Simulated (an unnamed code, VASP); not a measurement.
# Cross-check of CO2 between VASP and the unnamed code, part 2 of 2

Aim: how closely do two programs agree when they are given the same cell, functional and k mesh? The cell is taken from a series of runs on this material, whose earlier steps may have relaxed, scaled, displaced or heated it; both programs get it as it stands.

VASP 6.6.1 and the unnamed code.

So far: Starting point; VASP: G0W0 gap, PBE0 form with 20 % exact exchange with an exact-exchange share of 0.2.

### 3. The unnamed code: G0W0 gap, PBE0 form with 20 % exact exchange with an exact-exchange share of 0.2

Level of this step: the unnamed code beside VASP: G0W0 on Kohn-Sham DFT, plane waves, PBE0 form with 20 % exact exchange (unnamed code).

The unnamed code runs on its PAW soft_1 files.

The same cell, functional and mesh now go to the unnamed code, which takes its cutoff from its data sets.

input.yaml

```yaml
crystal:
  lattice:
    - [5.49707328, 0.0, 0.0]
    - [0.0, 5.49707328, 0.0]
    - [0.0, 0.0, 5.49707328]
  atoms:
    - { symbol: C, position: [0.0, 0.0, 0.0] }
    - { symbol: C, position: [0.5, 0.0, 0.5] }
    - { symbol: C, position: [0.5, 0.5, 0.0] }
    - { symbol: C, position: [0.0, 0.5, 0.5] }
    - { symbol: O, position: [0.12253698, 0.12253698, 0.12253698] }
    - { symbol: O, position: [0.37746302, 0.87746302, 0.62253698] }
    - { symbol: O, position: [0.62253698, 0.37746302, 0.87746302] }
    - { symbol: O, position: [0.87746302, 0.62253698, 0.37746302] }
    - { symbol: O, position: [0.87746302, 0.87746302, 0.87746302] }
    - { symbol: O, position: [0.62253698, 0.12253698, 0.37746302] }
    - { symbol: O, position: [0.37746302, 0.62253698, 0.12253698] }
    - { symbol: O, position: [0.12253698, 0.37746302, 0.62253698] }
kpoints:
  mp_grid: { grid: [2, 2, 2] }
hamiltonian:
  xc: { exchange: pbe, correlation: pbe, exx: { coeff: 0.2 } }
  pseudopotentials: { kind: paw, paw: { folder: soft_1 } }
scf:
  occupations: { method: fixed }
gw:
  n_empty_bands: 692
  ecut_chi: 150.0
  qp_bands: [v4, c4]
  qp_kpoints: band_edges
  screening: { model: contour_deformation }
```

Run with:

```console
$ dft run input.yaml --threads 2 --pin off --max-ram 73728MiB --backend cuda --events-out ev --progress --plain --runs-dir out --devices 1 --max-vram 13GiB
```

Numbers of over 12 decimals in the logs are rounded to 6 here.

The log of the run:

```text
GPUs: using 1 of 1 available (devices: 1).
Engine: dft, x86_64-unknown-linux-gnu
Pseudopotentials: kind: paw
Pseudopotential: C, paw, valence charge 4, recommended cutoff 420 eV (normal), soft_1/C.paw
Pseudopotential: O, paw, valence charge 6, recommended cutoff 420 eV (normal), soft_1/O.paw
Functional definition: unnamed
  parameter a_1 = 0.2
  exchange = (1 - a_1)*pbe_x + a_1*exact_x
  correlation = pbe_c
davidson cushion auto → on  (no smearing: the cushion is to keep the highest requested band from converging to the state above it; pin scf.eigensolver.cushion to override)
device memory: the entry about to start is reckoned to put 1.7 GiB on a device that reports 41.1 GiB free (of which the cap on the GPU budget leaves the run 13.0 GiB)
GPU FFT provider: cuFFT
GPU libraries: cuBLAS 13.8.2, cuFFT 12.4.0, cuSOLVER 12.3.4
Crystal: 12 atoms, lattice volume = 166.110 Å³
Basis set: ecut = 420 eV, 3239 PW (Γ)
Bands: 44, of which v1, the nominal top of the filled ones, is band 32 counted from 1 (31 counted from 0)
Symmetry: 24 space group operations
Space group: Pa-3 (ITA 205), of the structure as read, at distance tolerance 5.5e-5 Å
k-points: 4 of 8
Non-local potential: C, projectors of the file, l = 0: 2, l = 1: 2, l = 2: 1
Non-local potential: O, projectors of the file, l = 0: 2, l = 1: 2, l = 2: 1
PAW form: soft (Blöchl's): semilocal exchange-correlation on the pseudo side does not see the compensation charge
PAW frozen core: C, regenerated for the run's functional, and the local potential with it (the file was generated under x = pbe(κ = 0.804, μ = 0.219515), c = pbe(β = 0.066725))
PAW frozen core: O, regenerated for the run's functional, and the local potential with it (the file was generated under x = pbe(κ = 0.804, μ = 0.219515), c = pbe(β = 0.066725))
PAW one-centre angular grid: C, 110 points (default); XC on 64 Gauss nodes
PAW one-centre angular grid: O, 110 points (default); XC on 64 Gauss nodes
Initial density: superposition of atomic densities (chi_scale 0.1, normalization cell, long waves kept (reshape's long-wave potential 0.02 eV rms))
Initial wavefunctions: pseudopotential atomic-orbital guess
GPU buffer pool allocated for 64000 grid points (all kernels)
GPU transforms: local potential and band sums: pruned to the plane-wave sphere, on 40×40×40
Functional: x = pbe(κ = 0.804, μ = 0.219515), c = pbe(β = 0.066725), warm-up for x = 0.8 pbe(κ = 0.804, μ = 0.219515) + 0.2 exact, c = pbe(β = 0.066725)
SCF iter   1: F=—  HF=-5542.948722 eV  |F-HF|=—  |Δ(HF+E_count)|=         —  Δρ=9.98e-2  dr2=1.20e1  ethr=1.00e-1  ⟨swp⟩=4.0  Hψ=596  notcnv=0
preconditioner: auto → none  [insulator: Δε(μ)=7.890 eV  Ē_g=16.629 eV  n_scr=32 (ndim 8)  ℏωp=23.0 eV  f_vac=0.064]
SCF iter   2: F=—  HF=-5539.967772 eV  |F-HF|=—  |Δ(HF+E_count)|=    2.98e0  Δρ=4.99e-2  dr2=2.04e0  ethr=1.87e-2  ⟨swp⟩=3.2  Hψ=492  notcnv=0
SCF iter   3: F=—  HF=-5539.562783 eV  |F-HF|=—  |Δ(HF+E_count)|=   4.05e-1  Δρ=1.99e-2  dr2=3.90e-1  ethr=3.19e-3  ⟨swp⟩=3.0  Hψ=430  notcnv=0
SCF iter   4: F=—  HF=-5539.536109 eV  |F-HF|=—  |Δ(HF+E_count)|=   2.67e-2  Δρ=8.84e-3  dr2=7.25e-2  ethr=6.10e-4  ⟨swp⟩=2.0  Hψ=388  notcnv=0
iter 5 solved again at ethr=6.37e-6 eV; its pass at ethr=1.13e-4 eV (dr2=4.08e-3 eV) is discarded
SCF iter   5: F=-5539.528975 eV  HF=-5539.530946 eV  |F-HF|=1.97e-3  |Δ(HF+E_count)|=   5.16e-3  Δρ=1.81e-3  dr2=3.96e-3  ethr=6.37e-6  ⟨swp⟩=3.5  Hψ=819  notcnv=0
SCF 1 stopped early in 5 iterations: F = -5539.528975 eV  dr2 = 3.96e-3
  greatest PAW one-centre occupation: 0.883 electrons in one spin orbital (limit 2), on the O atom at site 5 (counted from 0), in its partial waves of l = 0
device memory: the entry about to start is reckoned to put 2.4 GiB on a device that reports 45.3 GiB free (of which the cap on the GPU budget leaves the run 13.0 GiB)
GPU FFT provider: cuFFT
GPU libraries: cuBLAS 13.8.2, cuFFT 12.4.0, cuSOLVER 12.3.4
Initial density: handed on by an earlier stage of this run
Initial wavefunctions: those handed on with the density
GPU buffer pool allocated for 64000 grid points (all kernels)
GPU transforms: local potential and band sums: pruned to the plane-wave sphere, on 40×40×40
Functional: x = 0.8 pbe(κ = 0.804, μ = 0.219515) + 0.2 exact, c = pbe(β = 0.066725)
Exchange kernel: α = 0.2000, full range, Wigner–Seitz truncation, v(0) = 4142.5324 eV·Å³, q-mesh 2×2×2, nearest image of the exchange supercell L = 10.99 Å, pair-density grid 30×30×30, without the augmentation charges, whose exchange is taken in its separable form by FFT convolution over the k-point mesh (sized by the pseudopotential files, 40×40×40 at the most), smooth part of the exact exchange by density-matrix convolution in up to 845.6 MiB of GPU memory as planned if the GPU has room (build and FFT work areas not counted)
Frozen-core exchange: fock
[...]
SCF iter   5: F=-5538.178164 eV  HF=-5538.178172 eV  |F-HF|=8.37e-6  |Δ(HF+E_count)|=   2.16e-4  Δρ=9.36e-5  dr2=1.32e-5  ethr=2.59e-8  ⟨swp⟩=4.5  Hψ=675  notcnv=0
SCF 2 stopped early in 5 iterations: F = -5538.178164 eV  dr2 = 1.32e-5
  greatest PAW one-centre occupation: 0.885 electrons in one spin orbital (limit 2), on the O atom at site 11 (counted from 0), in its partial waves of l = 0
hybrid outer 1: dexx = +1.910e-2 eV, tail = 6.02e-5 eV
GPU FFT provider: cuFFT
[...]
SCF iter   5: F=-5538.178420 eV  HF=-5538.178420 eV  |F-HF|=1.67e-8  |Δ(HF+E_count)|=   2.64e-8  Δρ=4.56e-6  dr2=1.97e-8  ethr=1.01e-10  ⟨swp⟩=2.0  Hψ=388  notcnv=0
SCF 3 converged in 5 iterations: F = -5538.178420 eV  dr2 = 1.97e-8
hybrid outer 2: dexx = +5.582e-7 eV, tail = 5.32e-8 eV, Δε = 9.66e-4 eV (about 4.08e-5 eV left of the loop's levels)
device memory: the entry about to start is reckoned to put 4.0 GiB on a device that reports 44.6 GiB free (of which the cap on the GPU budget leaves the run 13.0 GiB)
NSCF: frozen V_eff on 4 k-points
Exchange-term sweep: 0 of 4 (spin, k) points
Exchange-term sweep: 1 of 4 (spin, k) points
Exchange-term sweep: 2 of 4 (spin, k) points
Exchange-term sweep: 3 of 4 (spin, k) points
Exchange-term sweep: 4 of 4 (spin, k) points
G₀W₀ screening: q 1/4
[... further progress lines ...]
hybrid SCF converged: 2 outer / 10 inner (+5 warm-up), last move |dexx| = 5.58e-7 eV, tail = 5.32e-8 eV
Stability not checked: this state was not tested for a lower state beside it, because the functional holds exact exchange (a hybrid, or Hartree-Fock), whose exchange loop this test does not read (fock_operator; see scf.lower_state_search)
Free energy (F): -5538.178420 eV
Frozen-core exchange: fock
Harris-Foulkes:  -5538.178420 eV  (|F-HF|=1.67e-8)
Internal energy: -5538.178420 eV  (E = F + TS)
E sigma→0 (E₀):  -5538.178420 eV
Fermi energy:    -2.965713 eV
--- Per-component energies (eV) ---
  E_band       = -686.836040
  E_kinetic    = 1684.526389
  E_local      = -4589.856474  (includes V_loc(G=0)·N_el)
  E_nonlocal   = 511.028540
  E_hartree    = 1572.864651
  E_xc         = -609.261025
  E_vxc        = -768.668481  (∫ρ·V_xc dr)
  E_exx        = -171.625134  (= α·E_x^exact, valence–valence)
  E_paw        = -1665.968180  (= ΣΔE_a)
  E_vpaw       = -326.357170  (= ΣTr[D̂ρ^β])
  E_aug_tail   = 0.006121  (compensation charges beyond the density's cutoff)
  E_ewald      = -2269.675893
  E_core_change = -0.217415  (= ΣΔE_core)
  E_smearing   = -0.000000  (= −TS)
  E_closure    = -0.000000  (closes the sum)
  Σ components = -5538.178420   (vs F -5538.178420, Δ=-9.09e-13)
--- Band table (eV) ---
  k-point 0: bands = [... 28 lower, -3.2055, -3.2055, -2.9657, -2.9657, 5.9308, 7.2336, 7.2336, 7.2336, ... 4 higher]
  k-point 1: bands = [... 28 lower, -3.3298, -3.3298, -3.0538, -3.0538, 7.1558, 7.1558, 7.4118, 7.4118, ... 4 higher]
  k-point 2: bands = [... 28 lower, -3.2970, -3.2970, -3.2970, -3.2970, 7.1484, 7.1484, 7.1484, 7.1484, ... 4 higher]
  k-point 3: bands = [... 28 lower, -3.3479, -3.3479, -3.3479, -3.3479, 7.1525, 7.1525, 7.1525, 7.1525, ... 4 higher]
  guard bands above this table: 4 of the run's 44 bands. The solve was not asked for them (output.publish_guard_bands: true or output.eigenvalues: true publishes all)
--- G₀W₀: contour deformation, 5 samples at zero and on the imaginary axis and 0 off it, 8 q-points, 692 empty bands' worth ---
  eigenvalues of the whole cell's RPA ε∞ on this k-mesh (on a slab, of 1 + 4πα/V) = 1.8122, 1.8122, 1.8122; static W/v taken at q = 0 is 0.551812
  bands read: the sum over 724 bands ends inside a degenerate multiplet in 1 slot, whose members it reads at an even weight; the widest, k=0: bands 724 to 726 (counted from 1) at 1/3 each
  gw.qp_kpoints: band_edges: 4 of 4 stored k-points solved, in 1 pass; an edge of the gap read off the rows below is read off those points alone
    ik  band        ε_KS         Σx   Σc(E_QP)       V_xc       Z   E_QP_lin       E_QP  E_QP is
     0    29     -3.2055   -25.8911     2.7855   -21.7014  0.8430    -4.6197    -4.6098  root
     0    30     -3.2055   -25.8911     2.7855   -21.7014  0.8430    -4.6197    -4.6098  root
     0    31     -2.9657   -26.2263     2.7678   -22.0954  0.8427    -4.3380    -4.3288  root
     0    32     -2.9657   -26.2263     2.7678   -22.0954  0.8427    -4.3380    -4.3288  root
     0    33      5.9308    -6.1235    -3.0283   -10.1388  0.8978     6.9211     6.9177  root
     0    34      7.2336   -10.5808    -3.0986   -15.8719  0.8658     9.4449     9.4261  root
     0    35      7.2336   -10.5808    -3.0986   -15.8719  0.8658     9.4449     9.4261  root
     0    36      7.2336   -10.5808    -3.0986   -15.8719  0.8658     9.4449     9.4261  root
     1    29     -3.3298   -25.7549     2.8016   -21.5306  0.8430    -4.7629    -4.7525  root
     1    30     -3.3298   -25.7549     2.8016   -21.5306  0.8430    -4.7629    -4.7525  root
     1    31     -3.0538   -26.1299     2.7774   -21.9767  0.8427    -4.4389    -4.4295  root
     1    32     -3.0538   -26.1299     2.7774   -21.9767  0.8427    -4.4389    -4.4295  root
     1    33      7.1558    -9.8729    -3.1416   -15.0912  0.8696     9.2491     9.2325  root
     1    34      7.1558    -9.8729    -3.1416   -15.0912  0.8696     9.2491     9.2325  root
     1    35      7.4118    -8.8092    -3.2512   -13.9081  0.8750     9.2729     9.2595  root
     1    36      7.4118    -8.8092    -3.2512   -13.9081  0.8750     9.2729     9.2595  root
     2    29     -3.2970   -25.8003     2.8013   -21.5831  0.8429    -4.7231    -4.7129  root
     2    30     -3.2970   -25.8003     2.8013   -21.5831  0.8429    -4.7231    -4.7129  root
     2    31     -3.2970   -25.8003     2.8013   -21.5831  0.8429    -4.7231    -4.7129  root
     2    32     -3.2970   -25.8003     2.8013   -21.5831  0.8429    -4.7231    -4.7129  root
     2    33      7.1484    -9.7186    -3.1332   -14.8851  0.8708     9.1976     9.1818  root
     2    34      7.1484    -9.7186    -3.1332   -14.8851  0.8708     9.1976     9.1818  root
     2    35      7.1484    -9.7186    -3.1332   -14.8851  0.8708     9.1976     9.1818  root
     2    36      7.1484    -9.7186    -3.1332   -14.8851  0.8708     9.1976     9.1818  root
     3    29     -3.3479   -25.6394     2.7914   -21.4184  0.8434    -4.7880    -4.7775  root
     3    30     -3.3479   -25.6394     2.7914   -21.4184  0.8434    -4.7880    -4.7775  root
     3    31     -3.3479   -25.6394     2.7914   -21.4184  0.8434    -4.7880    -4.7775  root
     3    32     -3.3479   -25.6394     2.7914   -21.4184  0.8434    -4.7880    -4.7775  root
     3    33      7.1525   -10.4685    -3.0854   -15.7280  0.8665     9.3448     9.3266  root
     3    34      7.1525   -10.4685    -3.0854   -15.7280  0.8665     9.3448     9.3266  root
     3    35      7.1525   -10.4685    -3.0854   -15.7280  0.8665     9.3448     9.3266  root
     3    36      7.1525   -10.4685    -3.0854   -15.7280  0.8665     9.3448     9.3266  root
```

Wall time 34 s (1 × NVIDIA H100 80GB HBM3 (shared by up to 6 runs) with 2 threads of AMD EPYC 7R13 (Zen 3), shared host); peak memory 1.6 GiB.

### 4. Differences

Known differences besides the potentials themselves: exact exchange at q = 0 is treated differently, which shows on coarse meshes; VASP keeps PBE cores, the unnamed code makes them for the functional; fixed occupations in the unnamed code, narrow Gaussian smearing in VASP; the cutoff is 420 eV in the unnamed code and 440 eV in VASP; the unnamed code integrates over frequency by contour deformation, VASP on a grid of NOMEGA points; the unnamed code's G0W0 levels solve the quasiparticle equation, VASP's are linearised. Total energies have different zeros and are not compared.

Both answers:

| quantity | unnamed code | VASP | difference |
| --- | --- | --- | --- |
| G0W0 gap on the mesh (eV) | 11.25 | 11.23 | +0.02 |
| Kohn-Sham gap under it (eV) | 8.90 | 8.90 | 0.00 |

### 5. Results

```json
{
  "difference in G0W0 gap on the mesh (G0W0 gap, PBE0 form with 20 % exact exchange with an exact-exchange share of 0.2)": "0.017 eV"
}
```

What this shows: The difference in G0W0 gap on the mesh is 0.017 eV (G0W0 gap, PBE0 form with 20 % exact exchange with an exact-exchange share of 0.2). How closely two codes agree says nothing of how well the functional describes the real material.

[Lines on the potential files, build, host, timing and source positions are cut from VASP's logs without a mark.]

[Logs are printed without paths, hosts, clocks, repeated set-up lines and the standing remarks that a program may print on its own settings, such as how far it seeks lower states.]

[Hosts, paths, dates, database ids (printed as entryN), source tags and the programs' standing remarks are cut or masked in the printed files.]
